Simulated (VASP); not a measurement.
# BiB5 (P6/mmm) in VASP: a series of runs

Runs on BiB5. Level: PBE. Tasks: relaxation of cell and atoms, single point.

Everything below comes from runs of VASP 6.6.1. Logs are shortened: lines on timing, memory, paths and dates and some standing lists are left out, and cuts for length are marked.

**1. The cell of the first run**

It takes space group P6/mmm (No. 191, hexagonal). The conventional cell has a = 4.774 Å, b = 4.774 Å, c = 2.990 Å, α = 90.00°, β = 90.00°, γ = 120.00°. Around B (site symmetry -6m2) lie 6 B at 2.03 Å. B (site symmetry mmm) has 4 B at 2.03 Å as nearest neighbours. Around Bi (site symmetry 6/mmm) lie 18 B at 2.76 to 2.82 Å and 2 Bi at 2.99 Å.

The cell was built by a generator and needn't be a form met in nature.

**2. Relaxation of cell and atoms, PBE (species swapped into the SrPd5 type (P6/mmm, No. 191))**

Input file INCAR:

```
SYSTEM = BiB5
ALGO = Normal ; EDIFF = 1E-6
EDIFFG = -0.04 ; ENCUT = 600
GGA = PE ; IBRION = 2
ISIF = 3 ; ISMEAR = 0
LASPH = .True. ; LCHARG = .False.
LREAL = .False. ; LWAVE = .False.
NELM = 100 ; NSW = 90
PREC = Accurate ; SIGMA = 0.1
```

Input file KPOINTS:

```
k-points
0
Gamma
  6 6 6
  0 0 0
```

Input file POSCAR:

```
BiB5
1.0
    4.7736160279      0.0000000000      0.0000000000
   -2.3868080140      4.1340727481      0.0000000000
    0.0000000000      0.0000000000      2.9901872518
B Bi
5 1
Direct
    0.6666666667      0.3333333333      0.0000000000
    0.5000000000      0.0000000000      0.5000000000
    0.5000000000      0.5000000000      0.5000000000
    0.0000000000      0.5000000000      0.5000000000
    0.3333333333      0.6666666667      0.0000000000
    0.0000000000      0.0000000000      0.0000000000
```

Potentials or basis: VASP PAW PBE potentials, release 64 (B, Bi_d).

Run with:

```sh
$ cat potpaw_PBE.64/B/POTCAR potpaw_PBE.64/Bi_d/POTCAR > POTCAR
$ mpirun -np 1 vasp_std > vasp.out
```

OUTCAR:

```text
SYSTEM = BiB5
   EDIFF = 1E-6
   EDIFFG = -0.04
   ENCUT = 600
   GGA = PE
   IBRION = 2
   ISIF = 3
   ISMEAR = 0
   LASPH = .True.
   LREAL = .False.
   NELM = 100
   NSW = 90
   PREC = Accurate

 ion  position               nearest neighbor table
   1  0.667  0.333  0.000-   4 2.03   4 2.03   2 2.03   2 2.03   3 2.03   3 2.03   6 2.76   6 2.76
                             6 2.76
   2  0.500  0.000  0.500-   1 2.03   5 2.03   1 2.03   5 2.03   6 2.82   6 2.82   6 2.82   6 2.82

   3  0.500  0.500  0.500-   1 2.03   5 2.03   1 2.03   5 2.03   6 2.82   6 2.82   6 2.82   6 2.82

   4  0.000  0.500  0.500-   1 2.03   5 2.03   1 2.03   5 2.03   6 2.82   6 2.82   6 2.82   6 2.82

   5  0.333  0.667  0.000-   4 2.03   4 2.03   2 2.03   2 2.03   3 2.03   3 2.03   6 2.76   6 2.76
                             6 2.76
   6  0.000  0.000  0.000-   1 2.76   5 2.76   1 2.76   5 2.76   1 2.76   5 2.76   3 2.82   3 2.82
                             3 2.82   3 2.82   2 2.82   2 2.82   2 2.82   2 2.82   4 2.82   4 2.82

  LATTYP: Found a hexagonal cell.
 ALAT       =     4.7736160279
 C/A-ratio  =     0.6263987791

  Lattice vectors:

 A1 = (   4.7736160279,   0.0000000000,   0.0000000000)
 A2 = (  -2.3868080140,   4.1340727481,   0.0000000000)
 A3 = (   0.0000000000,   0.0000000000,   2.9901872518)

Analysis of symmetry for initial positions (statically):
=====================================================================
 Subroutine PRICEL returns:
 Original cell was already a primitive cell.

 Routine SETGRP: Setting up the symmetry group for a
 hexagonal supercell.

 Subroutine GETGRP returns: Found 24 space group operations
 (whereof 24 operations were pure point group operations)
 out of a pool of 24 trial point group operations.

The static configuration has the point symmetry D_6h.

Analysis of symmetry for dynamics (positions and initial velocities):
=====================================================================
 Subroutine PRICEL returns:
 Original cell was already a primitive cell.

 Routine SETGRP: Setting up the symmetry group for a
 hexagonal supercell.

 Subroutine GETGRP returns: Found 24 space group operations
 (whereof 24 operations were pure point group operations)
 out of a pool of 24 trial point group operations.

The dynamic configuration has the point symmetry D_6h.

 Subroutine INISYM returns: Found 24 space group operations
 (whereof 24 operations are pure point group operations),
 and found     1 'primitive' translations

----------------------------------------------------------------------------------------

                                     Primitive cell

  volume of cell :      59.0098

  direct lattice vectors                    reciprocal lattice vectors
     4.773616028  0.000000000  0.000000000     0.209484800  0.120946106  0.000000000
    -2.386808014  4.134072748  0.000000000     0.000000000  0.241892212  0.000000000
     0.000000000  0.000000000  2.990187252     0.000000000  0.000000000  0.334427217

  length of vectors
     4.773616028  4.773616028  2.990187252     0.241892212  0.241892212  0.334427217

  position of ions in fractional coordinates (direct lattice)
     0.666666667  0.333333333  0.000000000
     0.500000000  0.000000000  0.500000000
     0.500000000  0.500000000  0.500000000
     0.000000000  0.500000000  0.500000000
     0.333333333  0.666666667  0.000000000
     0.000000000  0.000000000  0.000000000

  ion indices of the primitive-cell ions
   primitive index   ion index
                 1           1
                 2           2
                 3           3
                 4           4
                 5           5
                 6           6

----------------------------------------------------------------------------------------

 KPOINTS: k-points

Automatic generation of k-mesh.
 Grid dimensions read from file:
 generate k-points for:    6    6    6

 Generating k-lattice:

  Cartesian coordinates                     Fractional coordinates (reciprocal lattice)
     0.034914133  0.020157684  0.000000000     0.166666667  0.000000000  0.000000000
     0.000000000  0.040315369  0.000000000     0.000000000  0.166666667  0.000000000
     0.000000000  0.000000000  0.055737869     0.000000000  0.000000000  0.166666667

  Length of vectors
     0.040315369  0.040315369  0.055737869

  Shift w.r.t. Gamma in fractional coordinates (k-lattice)
     0.000000000  0.000000000  0.000000000

 Subroutine IBZKPT returns following result:
 ===========================================

 Found     28 irreducible k-points:

 Following reciprocal coordinates:
            Coordinates               Weight
  0.000000  0.000000  0.000000      1.000000
  0.166667 -0.000000  0.000000      6.000000
  0.333333  0.000000  0.000000      6.000000
  0.500000  0.000000  0.000000      3.000000
  0.166667  0.166667  0.000000      6.000000
  0.333333  0.166667  0.000000     12.000000
[... 16 lines left out ...]
  0.166667 -0.000000  0.500000      6.000000
  0.333333  0.000000  0.500000      6.000000
 [... further k-points ...]
   k-points           NKPTS =     28   k-points in BZ     NKDIM =     28   number of bands    NBANDS=     19
   number of dos      NEDOS =    301   number of ions     NIONS =      6
   total plane-waves  NPLWV =  38400
   dimension x,y,z NGX =    40 NGY =   40 NGZ =   24
   dimension x,y,z NGXF=    80 NGYF=   80 NGZF=   48
   ions per type =               5   1
   NGX,Y,Z   is equivalent  to a cutoff of  13.93, 13.93, 13.34 a.u.
   NGXF,Y,Z  is equivalent  to a cutoff of  27.86, 27.86, 26.69 a.u.
 SYSTEM =  BiB5
   PREC   = accura    normal or accurate (medium, high low for compatibility)
   ISTART =      0    job   : 0-new  1-cont  2-samecut
   ICHARG =      2    charge: 1-file 2-atom 10-const
   ISPIN  =      1    spin polarized calculation?
   LNONCOLLINEAR =      F non collinear calculations
   LSORBIT =      F    spin-orbit coupling
   LASPH  =      T    aspherical Exc in radial PAW
   ENCUT  =  600.0 eV  44.10 Ry    6.64 a.u.   9.53  9.53  5.97*2*pi/ulx,y,z
   NELM   =    100;   NELMIN=  2; NELMDL= -5     # of ELM steps
   EDIFF  = 0.1E-05   stopping-criterion for ELM
   LREAL  =      F    real-space projection
   EDIFFG = -.4E-01   stopping-criterion for IOM
   NSW    =     90    number of steps for IOM
   IBRION =      2    ionic relax: 0-MD 1-quasi-New 2-CG
   NFREE  =      1    steps in history (QN), initial steepest desc. (CG)
   ISIF   =      3    stress and relaxation
   ISYM   =      2    0-nonsym 1-usesym 2-fastsym
   POTIM  = 0.5000    time-step for ionic-motion
   TEBEG  =    0.0;   TEEND  =   0.0 temperature during run
   PSTRESS=    0.0 pullay stress
   NELECT =      30.0000    total number of electrons
   NUPDOWN=      -1.0000    fix difference up-down
   EMIN   =  10.00;   EMAX   =-10.00  energy-range for DOS
   EFERMI =   0.00;   METHOD = LEGACY
   ISMEAR =     0;   SIGMA  =   0.10  broadening in eV -4-tet -1-fermi 0-gaus
   EFERMI_NEDOS =   21; number of points for ismear=-14 and -15
   IALGO  =     38    algorithm
   IMIX   =      4    mixing-type and parameters
     AMIX     =   0.40;   BMIX     =  1.00
     AMIX_MAG =   1.60;   BMIX_MAG =  1.00
  volume/ion in A,a.u.               =       9.83        66.37
  Fermi-wavevector in a.u.,A,eV,Ry     =   1.306594  2.469104 23.227694  1.707187
  Thomas-Fermi vector in A             =   2.437385
   LORBIT       =      0    0 simple, 1 ext, 2 COOP (PROOUT), +10 PAW based schemes
   GGA     = PE    functional components
   LHFCALC =     F    Hartree Fock is set to
   AEXX    =    0.0000 exact exchange contribution
   IVDW    =     0    specifies the selected vdW correction
   LEPSILON=     F    determine dielectric tensor
   LRPA    =     F    only Hartree local field effects (RPA)
 conjugate gradient relaxation of ions
 non-spin polarized calculation
 Gauss-broadening in eV      SIGMA  =   0.10
  energy-cutoff  :      600.00
  volume of cell :       59.01
 maximum number of plane-waves:      1992
 NGX is ok and might be reduce to    40
   NGX = 19   NGY = 19   NGZ = 11

--------------------------------------- Ionic step        1  -------------------------------------------

 number of electron      30.0000003 magnetization

 Free energy of the ion-electron system (eV)
  ---------------------------------------------------
  ext. energy  EPLUGINS =         0.00000000
  ---------------------------------------------------
  free energy    TOTEN  =       -28.32686322 eV

  energy without entropy =      -28.31929262  energy(sigma->0) =      -28.32307792

------------------------ aborting loop because EDIFF is reached ----------------------------------------

  FORCE on cell =-STRESS in cart. coord.  units (eV):
  Direction    XX          YY          ZZ          XY          YZ          ZX
  --------------------------------------------------------------------------------------
  -------------------------------------------------------------------------------------
  Total        0.7230002      0.7230002     -0.6483672     -0.0000000     -0.0000000      0.0000000
  in kB       19.6302140     19.6302140    -17.6038478     -0.0000000     -0.0000000      0.0000000
  external PRESSURE =       7.2188601 kB  Pullay stress =       0.0000000 kB
[... 65 lines left out ...]
  energy  without entropy=      -28.3234814847  energy(sigma->0) =      -28.32723706

--------------------------------------- Ionic step        3  -------------------------------------------

 number of electron      30.0000001 magnetization

 Free energy of the ion-electron system (eV)
  ---------------------------------------------------
  ext. energy  EPLUGINS =         0.00000000
  ---------------------------------------------------
  free energy    TOTEN  =       -28.33135711 eV

  energy without entropy =      -28.32386223  energy(sigma->0) =      -28.32760967

 E-fermi :   9.3231     XC(G=0): -12.0562

 val. band max:        9.2532808416   @ k =   0.3333   0.0000   0.3333
 cond. band min:       9.3256891728   @ k =   0.3333   0.3333   0.0000
 fundamental gap:      0.0724083313
 Fermi energy:         9.3230596097

 k-point     1 :       0.0000    0.0000    0.0000
  band No.  band energies     occupation
      1     -14.6125      2.00000
      2     -14.2944      2.00000
      3     -14.2944      2.00000
      4     -14.1193      2.00000
      5     -14.1193      2.00000
      6      -6.8452      2.00000
[... 11 lines left out ...]
     18      12.7882      0.00000
     19      12.7882      0.00000
[... 489 lines left out ...]
      3     -14.2595      2.00000
      4     -14.2507      2.00000
      5     -13.9684      2.00000
      6      -2.4985      2.00000
[... 11 lines left out ...]
     18      11.0784      0.00000
     19      11.1193      0.00000

 [... further k-points ...]
[... 5 lines left out ...]
  --------------------------------------------------------------------------------------
  -------------------------------------------------------------------------------------
  Total        0.0199656      0.0199656      0.0570354     -0.0000000      0.0000000      0.0000000
  in kB        0.5394098      0.5394098      1.5409229     -0.0000000      0.0000000      0.0000000
  external PRESSURE =       0.8732475 kB  Pullay stress =       0.0000000 kB
[... 21 lines left out ...]
  FREE ENERGIE OF THE ION-ELECTRON SYSTEM (eV)
  ---------------------------------------------------
  free  energy   TOTEN  =       -28.3313571146 eV

  energy  without entropy=      -28.3238622261  energy(sigma->0) =      -28.32760967

 reached required accuracy - stopping structural energy minimisation
```

Wall time 74 s (1 thread of Intel Xeon Platinum 8259CL at 2.50GHz (Skylake/Cascade Lake), shared host); peak memory 0.21 GiB.

What came out:

| Property | Result |
| --- | --- |
| Free energy | -28.3314 eV |
| Relaxed volume | 9.88 Å³/atom |
| Relaxed cell | a = 4.795 Å, b = 4.795 Å, c = 2.978 Å, α = 90.00°, β = 90.00°, γ = 120.00° |
| Space group after relaxing (to 0.05 Å) | P6/mmm (No. 191) |
| Energy gained by relaxing | 0.7 meV/atom |
| Ionic steps | 3 |
| Pressure after relaxing | 0.1 GPa |

Stress tensor (GPa, compression positive):
```
0.05 0.00 0.00
0.00 0.05 0.00
0.00 0.00 0.15
```

Step by step:
| step | energy change (eV) | largest force (eV/Å) | pressure (GPa) | volume (Å³) |
| --- | --- | --- | --- | --- |
| 1 | 0.0000 | 0.0000 | 0.72 | 59.01 |
| 2 | -0.0041 | 0.0000 | -0.05 | 59.39 |
| 3 | -0.0045 | 0.0000 | 0.09 | 59.30 |

Final structure:
```
B Bi
1.0
     4.79516    0.00000    0.00000
    -2.39758    4.15273    0.00000
     0.00000    0.00000    2.97809
B Bi
5 1
Direct
  0.66667 0.33333 0.00000
  0.50000 0.00000 0.50000
  0.50000 0.50000 0.50000
  0.00000 0.50000 0.50000
  0.33333 0.66667 0.00000
  0.00000 0.00000 0.00000
```

Caveat: the bands computed are all filled at some k points, so no gap is given; spin-orbit coupling is left out, which moves the levels of the heavy elements.

[end of part 1 of 2]

Follow-up:

There is a warning in the output of one of the VASP runs behind these results (BiB5, PBE, 6×6×6 mesh):

```
Your highest band is occupied at some k-points! Unless you are
performing a calculation for an insulator or semiconductor, without
unoccupied bands, you have included TOO FEW BANDS!! Please increase
the parameter NBANDS in file INCAR to ensure that the highest band
is unoccupied at all k-points. It is always recommended to include
a few unoccupied bands to accelerate the convergence of
molecular-dynamics runs (even for insulators or semiconductors),
since the presence of unoccupied bands improves wavefunction
prediction and helps to suppress 'band-crossings'.
```

With 19 bands the highest one wasn't always empty. A run without an empty band can't tell whether further states should be occupied, and if they should, its results are off.

The run was repeated with this line in the INCAR, all else as before:

```
NBANDS = 27
```

The warning no longer appears.

|  | first run | second run |
| --- | --- | --- |
| energy per atom, σ → 0 (eV) | -4.7213 | -4.7213 |
| relaxed volume per atom (Å³) | 9.88 | 9.88 |
| relaxed length of the first cell vector (Å) | 4.795 | 4.795 |
| relaxed length of the third cell vector (Å) | 2.978 | 2.978 |

Here the values hardly move, which could only be known by checking.

Both runs used VASP 6.6.1, the later one in a build with local bug fixes. The second took 60 s on one core of an Intel Xeon Platinum 8259CL, on a shared host.
